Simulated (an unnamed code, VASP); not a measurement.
# Ta2O5: VASP beside the unnamed code, part 2 of 2

Wanted: the spread between two codes on one cell, functional and k mesh. The cell is taken from a series of runs on this material, whose earlier steps may have relaxed, scaled, displaced or heated it; both programs get it as it stands.

VASP 6.6.1 and the unnamed code.

So far: The structure; the unnamed code: G0W0 gap, PBE.

### 3. VASP: G0W0 gap, PBE

Level of this step: G0W0 on PBE; plane waves and PAW (Ta_sv_GW, O_GW) (VASP).

The same cell, functional and mesh now go to VASP, with its own data sets.

Lines of VASP's logs that name or quote its potential files are left out.

The run reads the wave functions of an earlier VASP run, which isn't shown here.

INCAR reads:

```
SYSTEM = Ta2O5
PREC = Accurate
ENCUT = 440
ISMEAR = 0
SIGMA = 0.01
LREAL = .FALSE.
GGA = PE
NBANDS = 608
LASPH = .TRUE.
ALGO = EVGW0
NELMGW = 1
ENCUTGW = 200
NOMEGA = 64
PRECFOCK = Fast
NBANDSGW = 48
LWAVE = .FALSE.
LCHARG = .FALSE.
```

POSCAR reads:

```
Ta2O5
1.0
    3.6770000000      0.0000000000      0.0000000000
    0.0000000000      3.8970000000      0.0000000000
    0.0000000000      0.0000000000      6.2170000000
Ta O
2 5
Direct
    0.5000000000      0.0000000000      0.5000000000
    0.0000000000      0.0000000000      0.0000000000
    0.0000000000      0.0000000000      0.3190000000
    0.0000000000      0.0000000000      0.6810000000
    0.5000000000      0.5000000000      0.5000000000
    0.5000000000      0.0000000000      0.0000000000
    0.0000000000      0.5000000000      0.0000000000
```

KPOINTS reads:

```
Automatic mesh
0
Gamma
4 4 4
0 0 0
```

Potentials, in the order of the species: Ta_sv_GW and O_GW (PBE family, release 64).

Command:

```bash
> mpirun -np 16 vasp_std
```

Numbers of over 12 decimals in the logs are rounded to 6 here.

Log:

```text
[banner, memory and clock lines left out]
running   16 mpi-ranks, on    1 nodes
 distrk:  each k-point on   16 cores,    1 groups
 distr:  one band on    1 cores,   16 groups

 POSCAR found type information on POSCAR TaO
 POSCAR found :  2 types and       7 ions
|                                                                             |
|           W    W    AA    RRRRR   N    N  II  N    N   GGGG   !!!           |
|           W    W   A  A   R    R  NN   N  II  NN   N  G    G  !!!           |
|           W    W  A    A  R    R  N N  N  II  N N  N  G       !!!           |
|           W WW W  AAAAAA  RRRRR   N  N N  II  N  N N  G  GGG   !            |
|           WW  WW  A    A  R   R   N   NN  II  N   NN  G    G                |
|           W    W  A    A  R    R  N    N  II  N    N   GGGG   !!!           |
|                                                                             |
|     For optimal performance we recommend to set                             |
|       NCORE = 2 up to number-of-cores-per-socket                            |
|     NCORE specifies how many cores store one orbital (NPAR=cpu/NCORE).      |
|     This setting can greatly improve the performance of VASP for DFT.       |
|     The default, NCORE=1 might be grossly inefficient on modern             |
|     multi-core architectures or massively parallel machines. Do your [...]  |
|     Unfortunately you need to use the default for GW and RPA                |
|     calculations (for HF NCORE is supported but not extensively tested      |
|     yet).                                                                   |
|                                                                             |

|                                                                             |
|           W    W    AA    RRRRR   N    N  II  N    N   GGGG   !!!           |
|           W    W   A  A   R    R  NN   N  II  NN   N  G    G  !!!           |
|           W    W  A    A  R    R  N N  N  II  N N  N  G       !!!           |
|           W WW W  AAAAAA  RRRRR   N  N N  II  N  N N  G  GGG   !            |
|           WW  WW  A    A  R   R   N   NN  II  N   NN  G    G                |
|           W    W  A    A  R    R  N    N  II  N    N   GGGG   !!!           |
|                                                                             |
|     The default for ENCUTGWSOFT is different in this version of VASP.       |
|     please manually set ENCUTGWSOFT =200 in the INCAR file.                 |
|                                                                             |

 LDA part: xc-table for (Slater+PW92), standard interpolation
 found WAVECAR, reading the header
 POSCAR, INCAR and KPOINTS ok, starting setup
 FFT: planning ... GRIDC
 FFT: planning ... GRID_SOFT
 FFT: planning ... GRID
 reading WAVECAR
 the WAVECAR file was read successfully
 initial charge from wavefunction

 The Fermi energy was updated, please check that it is located mid-gap
 values below the HOMO (VB) or above the LUMO (CB) will cause erroneous energies
 E-fermi :   4.7715

 calculate exact exchange contribution
 the WAVEDER file was read successfully
|                                                                             |
|           W    W    AA    RRRRR   N    N  II  N    N   GGGG   !!!           |
|           W    W   A  A   R    R  NN   N  II  NN   N  G    G  !!!           |
|           W    W  A    A  R    R  N N  N  II  N N  N  G       !!!           |
|           W WW W  AAAAAA  RRRRR   N  N N  II  N  N N  G  GGG   !            |
|           WW  WW  A    A  R   R   N   NN  II  N   NN  G    G                |
|           W    W  A    A  R    R  N    N  II  N    N   GGGG   !!!           |
|                                                                             |
|     Automatic setting of frequency mesh for GW failed. Frequency mesh       |
|     properly not suitable for determining QP energies. Consider             |
|     increasing number of kpoints.                                           |
|                                                                             |

energies w=
    0.000    0.000    0.787    0.000    1.572    0.000    2.354    0.000
    3.130    0.000    3.899    0.000    4.661    0.000    5.414    0.000
    6.157    0.000    6.890    0.000    7.612    0.000    8.325    0.000
    9.028    0.000    9.721    0.000   10.406    0.000   11.083    0.000
   11.753    0.000   12.416    0.000   13.075    0.000   13.731    0.000
   14.384    0.000   15.036    0.000   15.689    0.000   16.345    0.000
   17.004    0.000   17.668    0.000   18.341    0.000   19.023    0.000
   19.716    0.000   20.423    0.000   21.148    0.000   21.891    0.000
   22.657    0.000   23.449    0.000   24.270    0.000   25.124    0.000
   26.018    0.000   26.956    0.000   27.943    0.000   28.989    0.000
   30.100    0.000   31.287    0.000   32.561    0.000   33.936    0.000
   35.428    0.000   37.056    0.000   38.845    0.000   40.823    0.000
   43.029    0.000   45.506    0.000   48.314    0.000   51.529    0.000
   55.248    0.000   59.607    0.000   64.789    0.000   71.054    0.000
   78.781    0.000   88.545    0.000  101.265    0.000  118.505    0.000
  143.154    0.000  181.224    0.000  247.611    0.000  392.146    0.000
 responsefunction array rank=     592
 LDA part: xc-table for (Slater+PW92), standard interpolation

 allocating   4 responsefunctions rank=   592
 shmem allocating  64 responsefunctions rank=   592
 response function shared by NCSHMEM nodes    1
 Doing            4  frequencies on each core in blocks of           64
NQ=   1    0.0000    0.0000    0.0000,
|.........|.........|.........|.........|.........|.........|.........|.........
 performed       3654000 updates of chi_q(r,r)
[... 23 lines left out ...]
 performed      30364000 updates of chi_q(r,r)
 total number of BLAS operations      79851.05 Gflops
NQ=   8    0.2500    0.5000    0.0000,
|.........|.........|.........|.........|.........|.........|.........|.........
 performed      35127000 updates of chi_q(r,r)
 total number of BLAS operations      91973.43 Gflops
NQ=   9    0.5000    0.5000    0.0000,
|.........|.........|.........|.........|.........|.........|.........|.........
 performed      38781000 updates of chi_q(r,r)
 total number of BLAS operations     101273.68 Gflops
NQ=  10    0.0000    0.0000    0.2500,
|.........|.........|.........|.........|.........|.........|.........|.........
 performed      43544000 updates of chi_q(r,r)
 total number of BLAS operations     114093.61 Gflops
NQ=  11    0.2500    0.0000    0.2500,
|.........|.........|.........|.........|.........|.........|.........|.........
 performed      48891000 updates of chi_q(r,r)
 total number of BLAS operations     128188.14 Gflops
NQ=  12    0.5000    0.0000    0.2500,
|.........|.........|.........|.........|.........|.........|.........|.........
 performed      53654000 updates of chi_q(r,r)
 total number of BLAS operations     141096.64 Gflops
NQ=  13    0.0000    0.2500    0.2500,
|.........|.........|.........|.........|.........|.........|.........|.........
 performed      59234000 updates of chi_q(r,r)
 total number of BLAS operations     155653.19 Gflops
NQ=  14    0.2500    0.2500    0.2500,
|.........|.........|.........|.........|.........|.........|.........|.........
 performed      65048000 updates of chi_q(r,r)
 total number of BLAS operations     170871.89 Gflops
NQ=  15    0.5000    0.2500    0.2500,
|.........|.........|.........|.........|.........|.........|.........|.........
 performed      70628000 updates of chi_q(r,r)
 total number of BLAS operations     185479.48 Gflops
NQ=  16    0.0000    0.5000    0.2500,
|.........|.........|.........|.........|.........|.........|.........|.........
 performed      75391000 updates of chi_q(r,r)
 total number of BLAS operations     197516.03 Gflops
NQ=  17    0.2500    0.5000    0.2500,
|.........|.........|.........|.........|.........|.........|.........|.........
 performed      80738000 updates of chi_q(r,r)
 total number of BLAS operations     211123.74 Gflops
NQ=  18    0.5000    0.5000    0.2500,
|.........|.........|.........|.........|.........|.........|.........|.........
 performed      85501000 updates of chi_q(r,r)
 total number of BLAS operations     223246.12 Gflops
NQ=  19    0.0000    0.0000    0.5000,
|.........|.........|.........|.........|.........|.........|.........|.........
 performed      89155000 updates of chi_q(r,r)
 total number of BLAS operations     232745.30 Gflops
NQ=  20    0.2500    0.0000    0.5000,
|.........|.........|.........|.........|.........|.........|.........|.........
 performed      93918000 updates of chi_q(r,r)
 total number of BLAS operations     244781.86 Gflops
NQ=  21    0.5000    0.0000    0.5000,
|.........|.........|.........|.........|.........|.........|.........|.........
 performed      97572000 updates of chi_q(r,r)
 total number of BLAS operations     254753.40 Gflops
NQ=  22    0.0000    0.2500    0.5000,
|.........|.........|.........|.........|.........|.........|.........|.........
 performed     102335000 updates of chi_q(r,r)
 total number of BLAS operations     267661.89 Gflops
NQ=  23    0.2500    0.2500    0.5000,
|.........|.........|.........|.........|.........|.........|.........|.........
 performed     107448000 updates of chi_q(r,r)
 total number of BLAS operations     281047.27 Gflops
NQ=  24    0.5000    0.2500    0.5000,
|.........|.........|.........|.........|.........|.........|.........|.........
 performed     112211000 updates of chi_q(r,r)
 total number of BLAS operations     294044.64 Gflops
NQ=  25    0.0000    0.5000    0.5000,
|.........|.........|.........|.........|.........|.........|.........|.........
 performed     115865000 updates of chi_q(r,r)
 total number of BLAS operations     303213.44 Gflops
NQ=  26    0.2500    0.5000    0.5000,
|.........|.........|.........|.........|.........|.........|.........|.........
 performed     120628000 updates of chi_q(r,r)
 total number of BLAS operations     315164.48 Gflops
NQ=  27    0.5000    0.5000    0.5000,
|.........|.........|.........|.........|.........|.........|.........|.........
 performed     124282000 updates of chi_q(r,r)
 total number of BLAS operations     324597.11 Gflops
 resolving degeneracies of screened two electron integrals

 calculate QP shifts <psi_nk| G(iteration)W_0 |psi_nk>: iteration 1
 entering main loop
```

Hardware: 16 MPI ranks of Intel Xeon 6975P-C (Granite Rapids), shared host.

Parts of OUTCAR (step 3):

```text
ion  position               nearest neighbor table
   1  0.500  0.000  0.500-   5 1.95   5 1.95   3 2.16   4 2.16   3 2.16   4 2.16
   2  0.000  0.000  0.000-   6 1.84   6 1.84   7 1.95   7 1.95   3 1.98   4 1.98
   3  0.000  0.000  0.319-   2 1.98   1 2.16   1 2.16
   4  0.000  0.000  0.681-   2 1.98   1 2.16   1 2.16
   5  0.500  0.500  0.500-   1 1.95   1 1.95
   6  0.500  0.000  0.000-   2 1.84   2 1.84
   7  0.000  0.500  0.000-   2 1.95   2 1.95

  LATTYP: Found a simple orthorhombic cell.
 ALAT       =     3.6770000000
 B/A-ratio  =     1.0598313843
 C/A-ratio  =     1.6907805276

 Subroutine GETGRP returns: Found  8 space group operations
 (whereof  8 operations were pure point group operations)

The static configuration has the point symmetry D_2h.

 Found     27 irreducible k-points:

   k-points           NKPTS =     27   k-points in BZ     NKDIM =     64   number of bands    NBANDS=    608

   dimension x,y,z NGX =    28 NGY =   28 NGZ =   48
   dimension x,y,z NGXF=    56 NGYF=   56 NGZF=   96

   ENCUT  =  440.0 eV  32.34 Ry    5.69 a.u.   6.29  6.67 10.63*2*pi/ulx,y,z

   NELECT =      56.0000    total number of electrons

  energy-cutoff  :      440.00
  volume of cell :       89.09
      direct lattice vectors                 reciprocal lattice vectors
     3.677000000  0.000000000  0.000000000     0.271960838  0.000000000  0.000000000
     0.000000000  3.897000000  0.000000000     0.000000000  0.256607647  0.000000000
     0.000000000  0.000000000  6.217000000     0.000000000  0.000000000  0.160849284

 k-points in reciprocal lattice and weights: Automatic mesh
   0.00000000  0.00000000  0.00000000       0.016
   0.25000000  0.00000000  0.00000000       0.031
   0.50000000  0.00000000  0.00000000       0.016
   0.00000000  0.25000000  0.00000000       0.031
   0.25000000  0.25000000  0.00000000       0.062
   0.50000000  0.25000000  0.00000000       0.031
   0.00000000  0.50000000  0.00000000       0.016
   0.25000000  0.50000000  0.00000000       0.031
   0.50000000  0.50000000  0.00000000       0.016
[...]
0.25000000  0.50000000  0.50000000       0.031
   0.50000000  0.50000000  0.50000000       0.016

 E-fermi :   4.7715

 QP shifts <psi_nk| G(iteration)W_0 |psi_nk>: iteration 1
 for sc-GW calculations column KS-energies equals QP-energies in previous step
 and V_xc(KS)=  KS-energies - (<T + V_ion + V_H > + <T+V_H+V_ion>^1  + <V_x>^1)
 k-point   1 :       0.0000    0.0000    0.0000
  band No.  KS-energies  QP-energies   sigma(KS)   V_xc(KS)     V^pw_x(r,r')   Z            occupation Imag(sigma)
    ...
     25       3.0832       2.4340     -20.5822     -19.6923     -24.7557       0.7296       2.0000       0.3570
     26       3.7634       3.1389     -20.3521     -19.4929     -24.4265       0.7267       2.0000       0.3526
     27       3.8471       3.0814     -21.6873     -20.6604     -25.9034       0.7457       2.0000       0.3287
     28       4.0404       3.3369     -20.5450     -19.5736     -24.9265       0.7242       2.0000       0.3794
     29       5.0037       5.5147     -12.7660     -13.4318      -7.7759       0.7676       0.0000      -0.3177
     30       5.4273       6.0258     -13.9481     -14.7183      -9.2992       0.7771       0.0000      -0.2669
     31       5.7837       6.4050     -14.5854     -15.4017     -10.0475       0.7611       0.0000      -0.2959
     32       6.8677       7.5881     -14.0645     -14.9736      -9.2430       0.7925       0.0000      -0.2615
    ...

 k-point   2 :       0.2500    0.0000    0.0000
  band No.  KS-energies  QP-energies   sigma(KS)   V_xc(KS)     V^pw_x(r,r')   Z            occupation Imag(sigma)
    ...
     25       2.6101       1.9231     -20.3165     -19.3784     -24.5573       0.7323       2.0000       0.3743
     26       3.4954       2.7163     -19.1575     -18.0722     -23.5861       0.7179       2.0000       0.4363
     27       3.5645       2.7560     -21.3779     -20.2972     -25.5228       0.7482       2.0000       0.3326
     28       3.7078       3.0624     -20.0586     -19.1672     -24.1354       0.7241       2.0000       0.3632
     29       5.3440       5.9309     -13.8897     -14.6660      -8.8826       0.7560       0.0000      -0.3408
     30       5.3594       5.9387     -14.1769     -14.9321      -9.7244       0.7670       0.0000      -0.2768
     31       6.3012       6.9310     -15.3651     -16.1939     -11.1032       0.7599       0.0000      -0.2765
     32       8.3514       9.0918     -15.3073     -16.2676     -10.8409       0.7709       0.0000      -0.2801
    ...

 k-point   3 :       0.5000    0.0000    0.0000
  band No.  KS-energies  QP-energies   sigma(KS)   V_xc(KS)     V^pw_x(r,r')   Z            occupation Imag(sigma)
    ...
     25       2.4881       1.9053     -20.6280     -19.8361     -24.3534       0.7359       2.0000       0.3121
     26       3.1499       2.3234     -18.4922     -17.3426     -22.9149       0.7189       2.0000       0.4648
     27       3.4717       2.6401     -21.3886     -20.2739     -25.6028       0.7461       2.0000       0.3394
     28       3.5247       2.8262     -19.3453     -18.3755     -23.4180       0.7202       2.0000       0.3872
     29       4.8625       5.4007     -13.4756     -14.1693      -8.9571       0.7758       0.0000      -0.2668
     30       4.9871       5.5822     -13.5223     -14.3052      -8.3716       0.7601       0.0000      -0.3330
     31       7.0100       7.7016     -16.1791     -17.0988     -11.9270       0.7520       0.0000      -0.3091
     32       7.9705       8.7984     -16.2322     -17.3232     -11.6944       0.7589       0.0000      -0.3038
    ...

 k-point   4 :       0.0000    0.2500    0.0000
  band No.  KS-energies  QP-energies   sigma(KS)   V_xc(KS)     V^pw_x(r,r')   Z            occupation Imag(sigma)
    ...
     25       2.5789       1.7731     -19.9583     -18.8630     -24.3015       0.7357       2.0000       0.4279
     26       3.1955       2.4475     -20.8391     -19.8308     -25.0443       0.7418       2.0000       0.3644
     27       3.2466       2.6610     -21.2690     -20.4733     -25.4193       0.7360       2.0000       0.3261
     28       3.6703       3.0546     -20.0069     -19.1554     -24.1129       0.7231       2.0000       0.3632
     29       5.1461       5.6632     -12.8304     -13.5066      -7.7607       0.7649       0.0000      -0.3295
     30       6.8949       7.6202     -14.0899     -15.0063      -9.2497       0.7913       0.0000      -0.2631
     31       6.9888       7.7012     -15.5875     -16.5373     -11.0290       0.7500       0.0000      -0.3235
     32       7.0970       7.8203     -15.6940     -16.6675     -10.9854       0.7429       0.0000      -0.3825
    ...

[... 4 further parts left out ...]
```

### 4. Side by side

Known differences besides the potentials themselves: fixed occupations in the unnamed code, narrow Gaussian smearing in VASP; the cutoff is 420 eV in the unnamed code and 440 eV in VASP; the unnamed code integrates over frequency by contour deformation, VASP on a grid of NOMEGA points; the unnamed code's G0W0 levels solve the quasiparticle equation, VASP's are linearised. Total energies have different zeros and are not compared.

Compared:

| quantity | unnamed code | VASP | difference |
| --- | --- | --- | --- |
| G0W0 gap on the mesh (eV) | 1.14 | 1.33 | -0.19 |
| Kohn-Sham gap under it (eV) | 0.19 | 0.18 | +0.01 |

VASP's log warns that its frequency grid doesn't suit quasiparticle energies on this mesh.

### 5. What came out

```
difference in G0W0 gap on the mesh (G0W0 gap, PBE) : -0.19 eV
```

The difference in G0W0 gap on the mesh is -0.19 eV (G0W0 gap, PBE). What causes the difference of the G0W0 gap, PBE pair stays open here. How closely two codes agree says nothing of how well the functional describes the real material.

### Correction: the frequency grid was too coarse

Before these numbers are used, one warning in the log of VASP's run of step 3 needs an answer:

```text
|     Automatic setting of frequency mesh for GW failed. Frequency mesh       |
|     properly not suitable for determining QP energies. Consider             |
|     increasing number of kpoints.                                           |
```

The input set NOMEGA = 64 and nothing else about the grid, which reaches 392 eV with a spacing of 0.69 eV near 10 eV. Its first step, 0.79 eV, is too large beside a starting gap of 0.18 eV. The warning suggests more k points, but the grid itself can be refined on the same mesh. Unless CSHIFT is set, fewer frequencies also mean a wider broadening of the response, and a wide broadening shifts the quasiparticle levels.

The cure is more frequencies, with the end of the grid's dense part (OMEGAMAX) set by hand. CSHIFT is fixed as well, or the broadening would change with every grid. After a fresh ground state and empty bands, the GW step runs with these changes:

```diff
-NOMEGA = 64
+NOMEGA = 384
+MAXMEM = 1400
+OMEGAMAX = 30
+CSHIFT = 0.2
```

MAXMEM only caps each rank's memory. One finer run alone wouldn't show convergence, so it is part of a series:

| run | NOMEGA | OMEGAMAX (eV) | CSHIFT (eV) | spacing near 10 eV (eV) | grid warning | gap (eV) |
| --- | --- | --- | --- | --- | --- | --- |
| first run | 64 | default | default | 0.69 | yes | 1.335 |
| the same again | 64 | default | default | 0.69 | yes | 1.335 |
| test | 192 | 30 | 0.4 | 0.12 | yes | 1.152 |
| test | 192 | 30 | 0.2 | 0.12 | yes | 1.119 |
| rerun | 384 | 30 | 0.2 | 0.07 | no | 1.109 |
| test | 384 | 30 | 0.1 | 0.07 | no | 1.098 |

Doubling the grid from 192 to 384 points moves the gap by 10 meV, and the warning is gone. Halving the broadening from 0.4 to 0.2 eV moves it by 33 meV, and halving it again by 11 meV. The rerun is thus converged in the frequency integration to about 0.04 eV. The first run was on 16 MPI ranks of Intel Xeon 6975P-C (Granite Rapids), shared host. The new runs used another build of VASP 6.6.1, on 32 MPI ranks of AMD EPYC (Zen 5) in a virtual machine, shared host.

The quasiparticle gap on this mesh is 1.11 eV, not 1.33 eV: the first grid put it 0.23 eV (20 %) too high. The GW correction to the starting gap is +0.93 eV in place of +1.15 eV. The smallest direct gap goes from 1.59 to 1.34 eV. Anything else that rests on VASP's first quasiparticle levels still carries the first grid's error. The reruns keep the bands, response cutoff and k mesh of the first, so they say nothing about convergence in those.

Beside the unnamed code, whose run is unchanged:

| quantity (eV) | unnamed code | VASP, first | VASP, rerun | difference, first | difference, rerun |
| --- | --- | --- | --- | --- | --- |
| G0W0 gap | 1.14 | 1.33 | 1.11 | -0.19 | +0.03 |

The two programs' G0W0 gaps were 0.19 eV apart, and now are 0.03 eV apart. Most of the first difference came from VASP's frequency grid.

[Lines on the potential files, build, host, timing and source positions are cut from VASP's logs without a mark.]

[Logs are printed without paths, hosts, clocks, repeated set-up lines and the standing remarks that a program may print on its own settings, such as how far it seeks lower states.]

[Hosts, paths, dates, database ids (printed as entryN), source tags and the programs' standing remarks are cut or masked in the printed files.]

[VASP runs that did not converge can be left out without a line of their own.]
